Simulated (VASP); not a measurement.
# As in VASP: further runs, part 2 of 2

VASP 6.6.1.

**4. Relaxation of cell and atoms, LDA**

This run uses another cell than the first one, of 148.60 Å³/atom, 1.698 times its volume.

INCAR reads:

```
PREC = Accurate ; ENCUT = 600
EDIFF = 1E-6 ; ISMEAR = -1
SIGMA = 0.02 ; LREAL = F
LASPH = T ; NELM = 100
ALGO = Normal ; ISIF = 3
LWAVE = F ; LCHARG = F
LDIPOL = T ; IDIPOL = 3
DIPOL = 0.5 0.5 0.347 ; GGA = CA
IBRION = 2 ; NSW = 80
EDIFFG = -0.005
```

KPOINTS reads:

```
regular mesh
0
Gamma
  12 12 1
```

POSCAR reads:

```
As
1.0
    3.6043654847      0.0000000000      0.0000000000
   -1.8021827423      3.1214720742      0.0000000000
    0.0000000000      0.0000000000     26.4156438000
As
2
Direct
    0.3333333333      0.6666666667      0.3202006446
    0.6666666667      0.3333333333      0.3728667680
```

Potentials or basis: VASP PAW LDA potentials, release 64 (As).

The run is started by

```bash
cat potpaw_LDA.64/As/POTCAR > POTCAR
mpirun -np 1 vasp_std > vasp.out
```

OUTCAR:

```text
PREC = Accurate
   ENCUT = 600
   EDIFF = 1E-6
   ISMEAR = -1
   LREAL = F
   LASPH = T
   NELM = 100
   ISIF = 3
   GGA = CA
   IBRION = 2
   NSW = 80
   EDIFFG = -0.005

 ion  position               nearest neighbor table
   1  0.333  0.667  0.320-   2 2.50   2 2.50   2 2.50
   2  0.667  0.333  0.373-   1 2.50   1 2.50   1 2.50

  LATTYP: Found a hexagonal cell.
 ALAT       =     3.6043654847
 C/A-ratio  =     7.3287916867

  Lattice vectors:

 A1 = (   3.6043654847,   0.0000000000,   0.0000000000)
 A2 = (  -1.8021827423,   3.1214720742,   0.0000000000)
 A3 = (   0.0000000000,   0.0000000000,  26.4156438000)

Analysis of symmetry for initial positions (statically):
=====================================================================
 Subroutine PRICEL returns:
 Original cell was already a primitive cell.

 Routine SETGRP: Setting up the symmetry group for a
 hexagonal supercell.

 Subroutine GETGRP returns: Found 12 space group operations
 (whereof  6 operations were pure point group operations)
 out of a pool of 24 trial point group operations.

The static configuration has the point symmetry C_3v.
 The point group associated with its full space group is D_3d.

Analysis of symmetry for dynamics (positions and initial velocities):
=====================================================================
 Subroutine PRICEL returns:
 Original cell was already a primitive cell.

 Routine SETGRP: Setting up the symmetry group for a
 hexagonal supercell.

 Subroutine GETGRP returns: Found 12 space group operations
 (whereof  6 operations were pure point group operations)
 out of a pool of 24 trial point group operations.

The dynamic configuration has the point symmetry C_3v.
 The point group associated with its full space group is D_3d.

 Subroutine INISYM returns: Found 12 space group operations
 (whereof  6 operations are pure point group operations),
 and found     1 'primitive' translations

----------------------------------------------------------------------------------------

                                     Primitive cell

  volume of cell :     297.2005

  direct lattice vectors                    reciprocal lattice vectors
     3.604365485  0.000000000  0.000000000     0.277441343  0.160180834  0.000000000
    -1.802182742  3.121472074  0.000000000     0.000000000  0.320361668  0.000000000
     0.000000000  0.000000000 26.415643800     0.000000000  0.000000000  0.037856355

  length of vectors
     3.604365485  3.604365485 26.415643800     0.320361668  0.320361668  0.037856355

  position of ions in fractional coordinates (direct lattice)
     0.333333333  0.666666667  0.320200645
     0.666666667  0.333333333  0.372866768

  ion indices of the primitive-cell ions
   primitive index   ion index
                 1           1
                 2           2

[... 50 lines left out ...]
   dimension x,y,z NGX =    30 NGY =   30 NGZ =  216
   dimension x,y,z NGXF=    60 NGYF=   60 NGZF=  432
   ions per type =               2
   NGX,Y,Z   is equivalent  to a cutoff of  13.84, 13.84, 13.59 a.u.
   NGXF,Y,Z  is equivalent  to a cutoff of  27.67, 27.67, 27.19 a.u.
 SYSTEM =  unknown system
   PREC   = accura    normal or accurate (medium, high low for compatibility)
   ISTART =      0    job   : 0-new  1-cont  2-samecut
   ICHARG =      2    charge: 1-file 2-atom 10-const
   ISPIN  =      1    spin polarized calculation?
   LNONCOLLINEAR =      F non collinear calculations
   LSORBIT =      F    spin-orbit coupling
   LASPH  =      T    aspherical Exc in radial PAW
   ENCUT  =  600.0 eV  44.10 Ry    6.64 a.u.   7.20  7.20 52.76*2*pi/ulx,y,z
   NELM   =    100;   NELMIN=  2; NELMDL= -5     # of ELM steps
   EDIFF  = 0.1E-05   stopping-criterion for ELM
   LREAL  =      F    real-space projection
   EDIFFG = -.5E-02   stopping-criterion for IOM
   NSW    =     80    number of steps for IOM
   IBRION =      2    ionic relax: 0-MD 1-quasi-New 2-CG
   NFREE  =      1    steps in history (QN), initial steepest desc. (CG)
   ISIF   =      3    stress and relaxation
   ISYM   =      2    0-nonsym 1-usesym 2-fastsym
   POTIM  = 0.5000    time-step for ionic-motion
   TEBEG  =    0.0;   TEEND  =   0.0 temperature during run
   PSTRESS=    0.0 pullay stress
   NELECT =      10.0000    total number of electrons
   NUPDOWN=      -1.0000    fix difference up-down
   EMIN   =  10.00;   EMAX   =-10.00  energy-range for DOS
   EFERMI =   0.00;   METHOD = LEGACY
   ISMEAR =    -1;   SIGMA  =   0.02  broadening in eV -4-tet -1-fermi 0-gaus
   EFERMI_NEDOS =   21; number of points for ismear=-14 and -15
   IALGO  =     38    algorithm
   IMIX   =      4    mixing-type and parameters
     AMIX     =   0.40;   BMIX     =  1.00
     AMIX_MAG =   1.60;   BMIX_MAG =  1.00
  volume/ion in A,a.u.               =     148.60      1002.80
  Fermi-wavevector in a.u.,A,eV,Ry     =   0.528516  0.998751  3.800507  0.279329
  Thomas-Fermi vector in A             =   1.550183
   LORBIT       =      0    0 simple, 1 ext, 2 COOP (PROOUT), +10 PAW based schemes
   GGA     = CA    functional components
   LHFCALC =     F    Hartree Fock is set to
   AEXX    =    0.0000 exact exchange contribution
   IVDW    =     0    specifies the selected vdW correction
   LEPSILON=     F    determine dielectric tensor
   LRPA    =     F    only Hartree local field effects (RPA)
 conjugate gradient relaxation of ions
 non-spin polarized calculation
  energy-cutoff  :      600.00
  volume of cell :      297.20
 maximum number of plane-waves:      9969
 NGX is ok and might be reduce to    30
   NGX = 15   NGY = 15   NGZ =105

--------------------------------------- Ionic step        1  -------------------------------------------

 number of electron      10.0000000 magnetization

 number of electron       9.9999999 magnetization

 Free energy of the ion-electron system (eV)
  ---------------------------------------------------
  ext. energy  EPLUGINS =         0.00000000
  ---------------------------------------------------
  free energy    TOTEN  =       -10.43041332 eV

  energy without entropy =      -10.43041332  energy(sigma->0) =      -10.43041332

------------------------ aborting loop because EDIFF is reached ----------------------------------------

  FORCE on cell =-STRESS in cart. coord.  units (eV):
  Direction    XX          YY          ZZ          XY          YZ          ZX
  --------------------------------------------------------------------------------------
  -------------------------------------------------------------------------------------
  Total       -1.2404297     -1.2404297     -0.4620703     -0.0000000      0.0000000      0.0000000
  in kB       -6.6870300     -6.6870300     -2.4909738     -0.0000000      0.0000000      0.0000000
  external PRESSURE =      -5.2883446 kB  Pullay stress =       0.0000000 kB
[... 137 lines left out ...]
 number of electron      10.0000000 magnetization

 dipolmoment           0.000000      0.000000      0.000001 electrons x Angstroem

 Free energy of the ion-electron system (eV)
  ---------------------------------------------------
  ext. energy  EPLUGINS =         0.00000000
  ---------------------------------------------------
  free energy    TOTEN  =       -10.46156506 eV

  energy without entropy =      -10.46156506  energy(sigma->0) =      -10.46156506

 E-fermi :  -3.5176     XC(G=0):  -2.0798

 val. band max:       -3.9265551574   @ k =   0.0000   0.0000   0.0000
 cond. band min:      -2.5225466135   @ k =   0.3333   0.0000   0.0000
 fundamental gap:      1.4040085439
 Fermi energy:        -3.5175796934

 k-point     1 :       0.0000    0.0000    0.0000
  band No.  band energies     occupation
      1     -17.9850      2.00000
      2     -11.3694      2.00000
      3      -4.7959      2.00000
      4      -3.9266      2.00000
      5      -3.9266      2.00000
      6      -1.8404      0.00000
      7      -0.3674      0.00000
      8      -0.3674      0.00000
      9       0.9356      0.00000
[... 205 lines left out ...]
 k-point    19 :       0.3333    0.3333    0.0000
  band No.  band energies     occupation
      1     -14.1525      2.00000
      2     -14.1525      2.00000
      3      -8.7303      2.00000
      4      -6.1326      2.00000
      5      -6.1326      2.00000
      6      -2.2403      0.00000
      7       0.5808      0.00000
      8       0.5808      0.00000
      9       4.0112      0.00000

------------------------ aborting loop because EDIFF is reached ----------------------------------------

 vacuum level on the upper side and lower side of the slab       (xc-potential included)        -0.007        -0.007

  FORCE on cell =-STRESS in cart. coord.  units (eV):
  Direction    XX          YY          ZZ          XY          YZ          ZX
  --------------------------------------------------------------------------------------
  -------------------------------------------------------------------------------------
  Total       -0.0010705     -0.0010705     -0.0096326     -0.0000000      0.0000000     -0.0000000
  in kB       -0.0060626     -0.0060626     -0.0545535     -0.0000000      0.0000000     -0.0000000
  external PRESSURE =      -0.0222263 kB  Pullay stress =       0.0000000 kB
[... 17 lines left out ...]
  FREE ENERGIE OF THE ION-ELECTRON SYSTEM (eV)
  ---------------------------------------------------
  free  energy   TOTEN  =       -10.4615650587 eV

  energy  without entropy=      -10.4615650587  energy(sigma->0) =      -10.46156506

 reached required accuracy - stopping structural energy minimisation

 vacuum level on the upper side and lower side of the slab         1.523         1.523
```

OSZICAR:

```text
N       E                     dE             d eps       ncg     rms          rms(c)
DAV:   1     0.715927683624E+02    0.71593E+02   -0.30295E+03   342   0.792E+02
DAV:   2    -0.348941027938E+01   -0.75082E+02   -0.66465E+02   544   0.101E+02
DAV:   3    -0.104668602505E+02   -0.69774E+01   -0.69729E+01   516   0.497E+01
DAV:   4    -0.105284544264E+02   -0.61594E-01   -0.61587E-01   505   0.567E+00
[... 63 lines left out ...]
       N       E                     dE             d eps       ncg     rms          rms(c)
DAV:   1    -0.104616050425E+02   -0.62495E-04   -0.10523E-03   347   0.204E-01    0.200E-02
DAV:   2    -0.104615796130E+02    0.25429E-04   -0.37944E-05   439   0.412E-02    0.109E-02
DAV:   3    -0.104615657177E+02    0.13895E-04   -0.34174E-05   475   0.347E-02    0.275E-03
DAV:   4    -0.104615650587E+02    0.65896E-06   -0.26334E-06   478   0.111E-02
   5 F= -.10461565E+02 E0= -.10461565E+02  d E =-.463131E-02
```

CONTCAR:

```text
As
   1.00000000000000
     3.5175183732677819   -0.0000000000013760    0.0000000000000000
    -1.7587591865862873    3.0462602694604000   -0.0000000000000000
     0.0000000000000001    0.0000000000000000   26.4015852273048175
  As
     2
Direct
     0.3333333332999970    0.6666666667000030    0.3202126049546521
     0.6666666667000030    0.3333333332999970    0.3728548076453493

  0.00000000E+00  0.00000000E+00  0.00000000E+00
  0.00000000E+00  0.00000000E+00  0.00000000E+00
```

Wall time 3.2 min (1 thread of Intel Xeon 6975P-C (Granite Rapids), shared host); peak memory 0.37 GiB.

What came out:

- Free energy: -10.4616 eV
- Relaxed cell: a = 3.518 Å, b = 3.518 Å, c = 26.402 Å, α = 90.00°, β = 90.00°, γ = 120.00°
- Space group after relaxing (to 0.05 Å): P-3m1 (No. 164)
- Energy gained by relaxing: 15.6 meV/atom
- Ionic steps: 5
- Band gap on the k mesh: 1.40 eV, indirect (least direct gap 2.09 eV)

The path:
| step | energy change (eV) | largest force (eV/Å) | pressure (GPa) | volume (Å³) |
| --- | --- | --- | --- | --- |
| 1 | 0.0000 | 0.3313 | -0.53 | 297.20 |
| 2 | -0.0103 | 0.7480 | 0.46 | 276.56 |
| 3 | -0.0265 | 0.2504 | -0.01 | 285.29 |
| 4 | -0.0311 | 0.0189 | 0.00 | 282.72 |
| 5 | -0.0312 | 0.0009 | 0.00 | 282.90 |

Final structure:
```
CELL_PARAMETERS angstrom
3.51752 0.00000 0.00000
-1.75876 3.04626 0.00000
0.00000 0.00000 26.40159
ATOMIC_POSITIONS crystal
As 0.33333 0.66667 0.32021
As 0.66667 0.33333 0.37285
```

Levels at points of the mesh, in eV from the valence-band top:
| k point | band 1 | band 2 | band 3 | band 4 | band 5 | band 6 | band 7 | band 8 | band 9 |
| --- | --- | --- | --- | --- | --- | --- | --- | --- | --- |
| (0.00, 0.00, 0.00) | -14.06 | -7.44 | -0.87 | 0.00 | 0.00 | 2.09 | 3.56 | 3.56 | 4.86 |
| (0.50, 0.00, 0.00) | -11.42 | -9.40 | -3.70 | -2.04 | -1.83 | 1.83 | 2.92 | 4.55 | 6.04 |

**5. Single point, HSE06**

This run uses another cell than the first one, of 146.18 Å³/atom, 1.670 times its volume.

POSCAR reads:

```
As
1.0
    3.5749013640      0.0000000000      0.0000000000
   -1.7874506820      3.0959553972      0.0000000000
    0.0000000000      0.0000000000     26.4156438000
As
2
Direct
    0.3333333333      0.6666666667      0.3206195636
    0.6666666667      0.3333333333      0.3724478490
```

INCAR.step1 reads:

```
SYSTEM = As
ALGO = Normal
DIPOL = 0.5 0.5 0.347
EDIFF = 1E-5
ENCUT = 520
GGA = PE
IDIPOL = 3
ISIF = 2
ISMEAR = 0
LASPH = .TRUE.
LCHARG = .FALSE.
LDIPOL = .TRUE.
LREAL = .FALSE.
LWAVE = .TRUE.
NBANDS = 12
NELM = 80
PREC = Accurate
SIGMA = 0.01
```

INCAR.step2 reads:

```
SYSTEM = As
ALGO = Normal
DIPOL = 0.5 0.5 0.347
EDIFF = 1E-6
ENCUT = 520
GGA = PE
HFSCREEN = 0.2079
IDIPOL = 3
ISIF = 2
ISMEAR = 0
ISTART = 1
LASPH = .TRUE.
LCHARG = .FALSE.
LDIPOL = .TRUE.
LHFCALC = .TRUE.
LREAL = .FALSE.
LWAVE = .FALSE.
NBANDS = 12
NELM = 80
PREC = Accurate
PRECFOCK = Normal
SIGMA = 0.01
```

KPOINTS reads:

```
k-points
0
G
  6 6 1
  0 0 0
```

Potentials or basis: VASP PAW PBE potentials, release 64 (As).

The run is started by

```bash
cat potpaw_PBE.64/As/POTCAR > POTCAR
cp INCAR.step1 INCAR
mpirun -np 1 vasp_std > vasp.out
cp INCAR.step2 INCAR
mpirun -np 1 vasp_std > vasp.out
```

Run time: 8.1 min. Hardware: 1 thread of AMD EPYC 7R43 (Zen 3), shared host; peak memory 0.46 GiB.

Results (log left out):

- Free energy: -11.2194 eV
- Largest force: 0.085 eV/Å
- Band gap on the k mesh: 2.31 eV, indirect (least direct gap 2.86 eV)

Forces in eV/Å, atoms in the order of the input:
```
As   0.000  0.000  0.085
As   0.000  0.000 -0.085
```

Levels at points of the mesh, in eV from the valence-band top:
```tsv
k point	band 2	band 3	band 4	band 5	band 6	band 7	band 8	band 9
(0.00, 0.00, 0.00)	-7.76	-0.52	0.00	0.00	2.86	4.41	4.41	5.54
(0.50, 0.00, 0.00)	-10.03	-3.70	-2.12	-1.64	2.66	3.99	5.61	7.10
```

Caveat: the PAW data sets were made with another functional, which shifts forces and pressure a little.

**6. The runs side by side**

| task | level | potentials or basis | cell | k mesh | cutoff (eV) | smearing | grid for exact exchange (PRECFOCK) | screening parameter | gap on the mesh (eV) | relaxed volume (Å³/atom) |
| --- | --- | --- | --- | --- | --- | --- | --- | --- | --- | --- |
| relaxation of cell and atoms | PBE | VASP PAW PBE potentials, release 64 (As) | relaxed from a = 3.448, b = 3.448, c = 17.000 Å, angles 90.0, 90.0, 120.0°, 2 atoms | 12 × 12 × 1 | 600 | fermi-dirac 0.02 eV | - | - | 1.62 | 97.53 |
| relaxation of cell and atoms | PBEsol | VASP PAW PBE potentials, release 64 (As) | relaxed from a = 3.604, b = 3.604, c = 26.416 Å, angles 90.0, 90.0, 120.0°, 2 atoms | 12 × 12 × 1 | 600 | fermi-dirac 0.02 eV | - | - | 1.46 | 144.19 |
| relaxation of cell and atoms | LDA | VASP PAW LDA potentials, release 64 (As) | relaxed from a = 3.604, b = 3.604, c = 26.416 Å, angles 90.0, 90.0, 120.0°, 2 atoms | 12 × 12 × 1 | 600 | fermi-dirac 0.02 eV | - | - | 1.40 | 141.45 |
| single point | HSE06 | VASP PAW PBE potentials, release 64 (As) | a = 3.575, b = 3.575, c = 26.416 Å, angles 90.0, 90.0, 120.0°, 2 atoms | 6 × 6 × 1 | 520 | gaussian 0.01 eV | Normal | 0.2079 1/Å | 2.31 | - |

Alike in all rows: no spin polarisation.

Caveats: the PAW data sets were made with another functional, which shifts forces and pressure a little (some runs).

Absolute energies hang on the potentials; compare differences alone.

Checking the settings:

There is a fault in the input of some of the VASP runs behind these results. ISIF = 3 relaxes the whole cell, including the vector across the vacuum. That length has no physical value to relax to, so the relaxed volume means nothing, and if the vacuum shrinks the periodic images begin to interact. Only the in-plane vectors should relax.

Each run in the table below was done again with the change shown and all else as before. No other runs are compared here.

| run | change | quantity | first run | second run |
| --- | --- | --- | --- | --- |
| step 4: As, LDA, 12×12×1 mesh | third vector fixed | length of the vector across the vacuum (Å) | 26.402 | 26.416 |
| As, PBE, 12×12×1 mesh; its input isn't in this part, but step 6 uses its results | third vector fixed | length of the vector across the vacuum (Å) | 17.299 | 17.000 |
| As, PBEsol, 12×12×1 mesh; its input isn't in this part, but step 6 uses its results | third vector fixed | length of the vector across the vacuum (Å) | 26.447 | 26.416 |

The first runs' lengths across the vacuum, and their volumes, are artefacts of the relaxation.

All runs used VASP 6.6.1, the later ones in a build with local bug fixes that don't change this comparison. The second runs took 128 s to 231 s each on one core of an Intel Xeon, on a shared host.
